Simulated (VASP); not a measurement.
# What goes wrong when the modes of NiTe2 are computed with a bad input, part 2 of 2 (continued)

Aim: see how common mistakes in a phonon run show up, on NiTe2. The starting structure is a measured crystal structure from the Crystallography Open Database.

VASP 6.6.1.

Results so far: reference Eu 220.5 cm⁻¹.

The database entry behind the starting cell is an old determination (1938), so it need not match the best structure at ambient conditions.

**5. Modes with a loose electronic threshold**

A slip made on purpose: a loose electronic threshold. Against step 2 the input has EDIFF = 1E-04 (also changed: NELM).

Changes to INCAR since step 4:

```diff
@@ -3,3 +3,3 @@
 ENCUT = 450
-EDIFF = 1E-08
+EDIFF = 1E-04
 NELM = 60
```

File POSCAR:

```
NiTe2
1.0
    3.7437419135      0.0000000000      0.0000000000
   -1.8718709568      3.2421756023      0.0000000000
    0.0000000000      0.0000000000      5.0958990950
Te Ni
2 1
Direct
    0.6666666667      0.3333333333      0.7495117784
    0.3333333333      0.6666666667      0.2504882216
    0.0000000000      0.0000000000      0.0000000000
```

KPOINTS is that of step 4.

The run is started by

```
$ mpirun -np 4 vasp_std
```

What it wrote:

```text
[... set-up lines as in an earlier step ...]
 entering main loop
       N       E                     dE             d eps       ncg     rms          rms(c)
[... 11 cycles as in an earlier step ...]
DAV:  12    -0.115486964173E+02   -0.48835E-04   -0.52184E-04  6217   0.327E-01
   1 F= -.11548696E+02 E0= -.11548073E+02  d E =-.124607E-02  mag=    -0.0001
[... from here on, the cycles between the ionic steps are left out ...]
   2 F= -.11548228E+02 E0= -.11547586E+02  d E =-.128402E-02  mag=    -0.0001
   3 F= -.11548240E+02 E0= -.11547622E+02  d E =-.123725E-02  mag=    -0.0000
   4 F= -.11547817E+02 E0= -.11547166E+02  d E =-.130037E-02  mag=    -0.0000
   5 F= -.11547835E+02 E0= -.11547253E+02  d E =-.116516E-02  mag=    -0.0000
   6 F= -.11547853E+02 E0= -.11547221E+02  d E =-.126316E-02  mag=    -0.0000
   7 F= -.11547779E+02 E0= -.11547164E+02  d E =-.123000E-02  mag=    -0.0000
   8 F= -.11548019E+02 E0= -.11547430E+02  d E =-.117805E-02  mag=     0.0000
   9 F= -.11547878E+02 E0= -.11547264E+02  d E =-.122942E-02  mag=    -0.0000
 Finite differences progress:
  Degree of freedom:   4/  4
  Displacement:        2/  2
  Total:               8/  8
```

Wall time 3.7 min (4 MPI ranks); peak memory 3 GiB; 15 min of CPU time.

OUTCAR, selected parts (step 5):

```text
  Total       -0.0302184     -0.0302184     -0.0339786      0.0000000      0.0000000      0.0000000
  in kB       -0.7827426     -0.7827426     -0.8801429      0.0000000      0.0000000      0.0000000
  external PRESSURE =      -0.8152094 kB  Pullay stress =       0.0000000 kB

 POSITION                                       TOTAL-FORCE (eV/Angst)
 -----------------------------------------------------------------------------------
      1.87187      1.08073      3.81944        -0.000000     -0.000000     -0.055936
     -0.00000      2.16145      1.27646        -0.000000      0.000000     -0.058271
      0.00000      0.00000     -0.01500         0.000000     -0.000000      0.114207
 -----------------------------------------------------------------------------------
    total drift:                               -0.001665      0.000002     -0.001507

  FREE ENERGIE OF THE ION-ELECTRON SYSTEM (eV)
  ---------------------------------------------------
  free  energy   TOTEN  =       -11.5478783918 eV

  energy  without entropy=      -11.5466489731  energy(sigma->0) =      -11.54726368

 magnetization (x)
# of ion       s       p       d       tot
------------------------------------------
    1        0.000   0.000  -0.000   0.000
    2        0.000   0.000  -0.000   0.000
    3        0.000  -0.000   0.000   0.000
--------------------------------------------------
tot          0.000   0.000   0.000   0.000

[... 2 parts as in an earlier step ...]

[... 1 further part left out ...]
[key lines of the parts left out:]
E-fermi :   9.2235
```

With a loose electronic threshold the modes are Eu 220.2, A2u 210.8, A1g 159.7, Eg 102.4 cm⁻¹; the largest shift is +1.9 cm⁻¹, in A2u, from the reference.

**6. Modes with a k mesh far too coarse**

A slip made on purpose: a k mesh far too coarse. Against step 2 the input has a 2×2×2 mesh (also changed: NELM and KPAR).

Changes to INCAR since step 5:

```diff
@@ -3,3 +3,3 @@
 ENCUT = 450
-EDIFF = 1E-04
+EDIFF = 1E-08
 NELM = 60
@@ -24,3 +24,2 @@
 LCHARG = .FALSE.
-KPAR = 4
 IBRION = 6
```

POSCAR is that of step 5.

File KPOINTS:

```
Automatic mesh
0
Gamma
2 2 2
0 0 0
```

The run is started by

```
$ mpirun -np 4 vasp_std
```

What it wrote:

```text
[banner, memory and clock lines left out]
running    4 mpi-ranks, on    1 nodes
[...]
LDA part: xc-table for (Slater(with rela. corr.)+CA(PZ))
 , standard interpolation
|                                                                             |
|           W    W    AA    RRRRR   N    N  II  N    N   GGGG   !!!           |
|           W    W   A  A   R    R  NN   N  II  NN   N  G    G  !!!           |
|           W    W  A    A  R    R  N N  N  II  N N  N  G       !!!           |
|           W WW W  AAAAAA  RRRRR   N  N N  II  N  N N  G  GGG   !            |
|           WW  WW  A    A  R   R   N   NN  II  N   NN  G    G                |
|           W    W  A    A  R    R  N    N  II  N    N   GGGG   !!!           |
|                                                                             |
|     The number of bands has been changed from the values supplied in [...]  |
|     The orbitals not found in the WAVECAR file will be initialized with     |
|     random numbers, which is usually adequate. For correlated               |
[...]
DAV:   3    -0.103762035018E+02   -0.85403E+01   -0.83610E+01   380   0.680E+01
DAV:   4    -0.105662513260E+02   -0.19005E+00   -0.18991E+00   384   0.917E+00
[...]
DAV:  17    -0.105098380726E+02   -0.17775E-06   -0.14262E-07   488   0.526E-03    0.135E-03
DAV:  18    -0.105098381222E+02   -0.49663E-07   -0.58851E-08   464   0.328E-03    0.120E-03
DAV:  19    -0.105098381249E+02   -0.26075E-08   -0.14194E-08   236   0.104E-03
   1 F= -.10509838E+02 E0= -.10509838E+02  d E =-.106539E-05  mag=     0.0000
[... from here on, the cycles between the ionic steps are left out ...]
   2 F= -.10508906E+02 E0= -.10508905E+02  d E =-.138731E-05  mag=    -0.0000
   3 F= -.10508906E+02 E0= -.10508905E+02  d E =-.138742E-05  mag=    -0.0000
   4 F= -.10511514E+02 E0= -.10511514E+02  d E =-.247374E-06  mag=     0.0000
   5 F= -.10505602E+02 E0= -.10505600E+02  d E =-.411464E-05  mag=    -0.0000
   6 F= -.10508501E+02 E0= -.10508501E+02  d E =-.113645E-05  mag=    -0.0000
   7 F= -.10508501E+02 E0= -.10508501E+02  d E =-.113682E-05  mag=    -0.0000
   8 F= -.10508903E+02 E0= -.10508902E+02  d E =-.110020E-05  mag=    -0.0000
   9 F= -.10508903E+02 E0= -.10508902E+02  d E =-.110045E-05  mag=     0.0000
 Finite differences progress:
  Degree of freedom:   4/  4
  Displacement:        2/  2
  Total:               8/  8
```

Run time: 36 s. Hardware: 4 MPI ranks; peak memory 0.39 GiB.

Parts of OUTCAR (step 6):

```text
  Total       -0.2555144     -0.2555144      5.2351003      0.0000000      0.0000000     -0.0000000
  in kB       -6.6185469     -6.6185469    135.6039472      0.0000000      0.0000000     -0.0000000
  external PRESSURE =      40.7889511 kB  Pullay stress =       0.0000000 kB

 POSITION                                       TOTAL-FORCE (eV/Angst)
 -----------------------------------------------------------------------------------
      1.87187      1.08073      3.81944         0.000000     -0.000000      0.134046
     -0.00000      2.16145      1.27646        -0.000000      0.000000     -0.259344
      0.00000      0.00000     -0.01500        -0.000000      0.000000      0.125298
 -----------------------------------------------------------------------------------
    total drift:                               -0.000000      0.000000     -0.000869

  FREE ENERGIE OF THE ION-ELECTRON SYSTEM (eV)
  ---------------------------------------------------
  free  energy   TOTEN  =       -10.5089026293 eV

  energy  without entropy=      -10.5089015289  energy(sigma->0) =      -10.50890208

 magnetization (x)
# of ion       s       p       d       tot
------------------------------------------
    1        0.000   0.000  -0.000   0.000
    2        0.000   0.000  -0.000   0.000
    3       -0.000  -0.000   0.000   0.000
--------------------------------------------------
tot          0.000   0.000   0.000   0.000

[... 1 part as in an earlier step ...]

[... 2 further parts left out ...]
[key lines of the parts left out:]
E-fermi :   9.2890
```

With a k mesh far too coarse the modes are Eu 260.6, A2u 218.3, A1g 198.9, Eg 150.4 cm⁻¹; the largest shift is +49.1 cm⁻¹, in Eg, from the reference.

**7. Modes with spin polarisation switched off**

A slip made on purpose: spin polarisation switched off. Against step 2 the input has no ISPIN, no MAGMOM and another starting structure (also changed: NBANDS). The cell comes from a relaxation at this level, not shown (61.85 Å³).

Changes to INCAR since step 6:

```diff
@@ -4,3 +4,3 @@
 EDIFF = 1E-08
-NELM = 60
+NELM = 100
 ISMEAR = 0
@@ -10,5 +10,3 @@
 GGA = CA
-NBANDS = 19
-ISPIN = 2
-MAGMOM = 0 0 1
+NBANDS = 17
 LDAU = .TRUE.
@@ -24,2 +22,3 @@
 LCHARG = .FALSE.
+KPAR = 4
 IBRION = 6
```

File POSCAR:

```
NiTe2
1.0
    3.7436499228      0.0000000000      0.0000000000
   -1.8718249614      3.2420959360      0.0000000000
    0.0000000000      0.0000000000      5.0956296747
Te Ni
2 1
Direct
    0.6666666667      0.3333333333      0.7495033753
    0.3333333333      0.6666666667      0.2504966247
    0.0000000000      0.0000000000      0.0000000000
```

File KPOINTS:

```
Automatic mesh
0
Gamma
10 10 6
0 0 0
```

The run is started by

```
$ mpirun -np 4 vasp_std
```

What it wrote:

```text
[... set-up lines as in an earlier step ...]
 entering main loop
       N       E                     dE             d eps       ncg     rms          rms(c)
DAV:   1     0.110663732011E+03    0.11066E+03   -0.85605E+03  2464   0.110E+03
DAV:   2    -0.487433795021E+01   -0.11554E+03   -0.11195E+03  2774   0.231E+02
DAV:   3    -0.116908496442E+02   -0.68165E+01   -0.67466E+01  2947   0.675E+01
DAV:   4    -0.118131472752E+02   -0.12230E+00   -0.12211E+00  3176   0.868E+00
[...]
DAV:  14    -0.115487323765E+02   -0.11192E-05   -0.43477E-06  3588   0.273E-02    0.566E-03
DAV:  15    -0.115487324450E+02   -0.68439E-07   -0.44841E-07  3541   0.872E-03    0.174E-03
DAV:  16    -0.115487324477E+02   -0.26696E-08   -0.32143E-08  2280   0.159E-03
   1 F= -.11548732E+02 E0= -.11548121E+02  d E =-.122279E-02
[... from here on, the cycles between the ionic steps are left out ...]
   2 F= -.11548220E+02 E0= -.11547589E+02  d E =-.126162E-02
   3 F= -.11548220E+02 E0= -.11547589E+02  d E =-.126155E-02
   4 F= -.11547856E+02 E0= -.11547216E+02  d E =-.128031E-02
   5 F= -.11547830E+02 E0= -.11547235E+02  d E =-.118982E-02
   6 F= -.11547776E+02 E0= -.11547163E+02  d E =-.122681E-02
   7 F= -.11547776E+02 E0= -.11547163E+02  d E =-.122701E-02
   8 F= -.11547875E+02 E0= -.11547262E+02  d E =-.122710E-02
   9 F= -.11547875E+02 E0= -.11547262E+02  d E =-.122713E-02
 Finite differences progress:
  Degree of freedom:   4/  4
  Displacement:        2/  2
  Total:               8/  8
```

The job ended after 3.9 min (4 MPI ranks; peak memory 1.8 GiB; 15 min of CPU time).

OUTCAR, selected parts (step 7):

```text
  Total        0.0049172      0.0049172     -0.0014466      0.0000000      0.0000000      0.0000000
  in kB        0.1273834      0.1273834     -0.0374738      0.0000000      0.0000000      0.0000000
  external PRESSURE =       0.0724310 kB  Pullay stress =       0.0000000 kB

 POSITION                                       TOTAL-FORCE (eV/Angst)
 -----------------------------------------------------------------------------------
      1.87182      1.08070      3.81919         0.000000      0.000000     -0.056670
     -0.00000      2.16140      1.27644         0.000000     -0.000000     -0.058095
      0.00000      0.00000     -0.01500        -0.000000     -0.000000      0.114765
 -----------------------------------------------------------------------------------
    total drift:                               -0.000004      0.000000     -0.000938

  FREE ENERGIE OF THE ION-ELECTRON SYSTEM (eV)
  ---------------------------------------------------
  free  energy   TOTEN  =       -11.5478753852 eV

  energy  without entropy=      -11.5466482554  energy(sigma->0) =      -11.54726182

[... 3 further parts left out ...]
[key lines of the parts left out:]
E-fermi :   9.2251
```

With spin polarisation switched off the modes are Eu 220.5, A2u 208.9, A1g 159.6, Eg 101.3 cm⁻¹, as with the reference.

**8. Comparison**

| run | ended | Eu | A2u | A1g | Eg | core minutes |
| --- | --- | --- | --- | --- | --- | --- |
| reference | converged | 220.5 | 208.9 | 159.6 | 101.3 | 37.3 |
| one-sided displacements | converged | 220.5 | 209.1 | 160.6 | 101.3 | 17.7 |
| a structure that was not relaxed | not converged, then cut off | - | - | - | - | 60.7 |
| a loose electronic threshold | converged | 220.2 | 210.8 | 159.7 | 102.4 | 14.8 |
| a k mesh far too coarse | converged | 260.6 | 218.3 | 198.9 | 150.4 | 2.4 |
| spin polarisation switched off | converged | 220.5 | 208.9 | 159.6 | 101.3 | 15.4 |

Modes are in cm⁻¹, degenerate ones as one, matched between runs by symmetry and order. A number in brackets counts the listed modes of one symmetry from the lowest. The symmetry labels come from an automatic analysis and can be wrong where levels nearly coincide. Core minutes are wall time times ranks of the run shown, on a shared host.

**9. Summary of results**

* Eu, reference: 220.5 cm⁻¹
* Eg, reference: 101.3 cm⁻¹
* Eu, one-sided displacements: 220.5 cm⁻¹
* Eg, one-sided displacements: 101.3 cm⁻¹
* Eu, a loose electronic threshold: 220.2 cm⁻¹
* Eg, a loose electronic threshold: 102.4 cm⁻¹
* Eu, a k mesh far too coarse: 260.6 cm⁻¹
* Eg, a k mesh far too coarse: 150.4 cm⁻¹
* Eu, spin polarisation switched off: 220.5 cm⁻¹
* Eg, spin polarisation switched off: 101.3 cm⁻¹
* run with a structure that was not relaxed: not converged, then cut off

**Reading.** The run with a structure that was not relaxed was cut off by time, so it gives no result to compare. Finished, but with signs in the output that stand out against the reference: a loose electronic threshold, with modes off by up to +1.9 cm⁻¹, in A2u (signs: a pressure of 0.4 GPa on the undisplaced cell); a k mesh far too coarse, with modes off by up to +49 cm⁻¹, in Eg (signs: a pressure of 4.1 GPa on the undisplaced cell and forces of up to 0.20 eV/Å on the undisplaced atoms). Little came of one-sided displacements and spin polarisation switched off in this material. The reference holds hardly any moment itself, so leaving spin out changes little against it; other magnetic starts weren't tried. Further runs on this material are not shown.

**Going back: too coarse a k mesh for the modes**

The input and log of the run discussed here aren't shown above.

The reference modes, of the phonon run of NiTe2 at LDA+U with a 10×10×6 mesh, a volume of 20.62 Å³ an atom, ENCUT = 450, SIGMA = 0.05, EDIFF = 1e-08 and MAGMOM = 0 0 1, come from a 10×10×6 mesh. Force constants can need a much denser mesh than the energy does, above all for a soft mode, which is a small difference of large terms, or where a displacement moves states near the Fermi level. VASP doesn't warn of that.

Below, "first run" is the phonon run of NiTe2 at LDA+U with a 10×10×6 mesh, a volume of 20.62 Å³ an atom, ENCUT = 450, SIGMA = 0.05, EDIFF = 1e-08 and MAGMOM = 0 0 1, whose input and log are not printed here. The reruns have denser meshes. Changes from the first run's INCAR to the rerun's:

```diff
-KPAR = 4
```

KPAR sets how the ranks divide the work, and VASP may round the number of bands up to suit it. The runs side by side (optical modes are numbered from each first run's own lowest and followed by their patterns; imaginary ones are negative):

| run | k mesh | optical mode 1 (cm⁻¹) | optical mode 3 (cm⁻¹) | optical mode 5 (cm⁻¹) | wall time |
| --- | --- | --- | --- | --- | --- |
| first run | 10×10×6 | 101.3 | 159.6 | 220.5 | 9.3 min on 4 ranks |
| the same again | 10×10×6 | 101.3 | 159.6 | 220.5 | 5.4 min on 4 ranks |
| test | 14×14×8 | 93.6 | 145.0 | 220.0 | 6.7 min on 8 ranks |
| test | 16×16×10 | 93.9 | 151.9 | 219.4 | 13 min on 8 ranks |
| test | 20×20×14 | 91.1 | 150.0 | 219.8 | 69 min on 16 ranks |
| rerun | 24×24×16 | 92.2 | 151.5 | 219.8 | 59 min on 8 ranks |

The last three rows agree within 2.9 cm⁻¹, so the tabulated values have converged to about that. The first run was on 4 MPI ranks of AMD EPYC 7R43 (Zen 3), shared host. The later ones used another build of VASP 6.6.1, on AMD EPYC (Zen 3 and Zen 4) in virtual machines on shared hosts, so their times compare only roughly.

Optical mode 1 goes from 101.3 to 92.2 cm⁻¹ (-9.0 %) and optical mode 3 goes from 159.6 to 151.5 cm⁻¹ (-5.1 %). The rerun replaces the reference's values. Runs above that weren't repeated still carry their own mesh's error, and shouldn't be taken as converged.

[Lines on the potential files, build, host, timing and source positions are cut from VASP's logs without a mark.]

[Logs are printed without paths, hosts, clocks, repeated set-up lines and the standing remarks that a program may print on its own settings, such as how far it seeks lower states.]

[Hosts, paths, dates, database ids (printed as entryN), source tags and the programs' standing remarks are cut or masked in the printed files.]
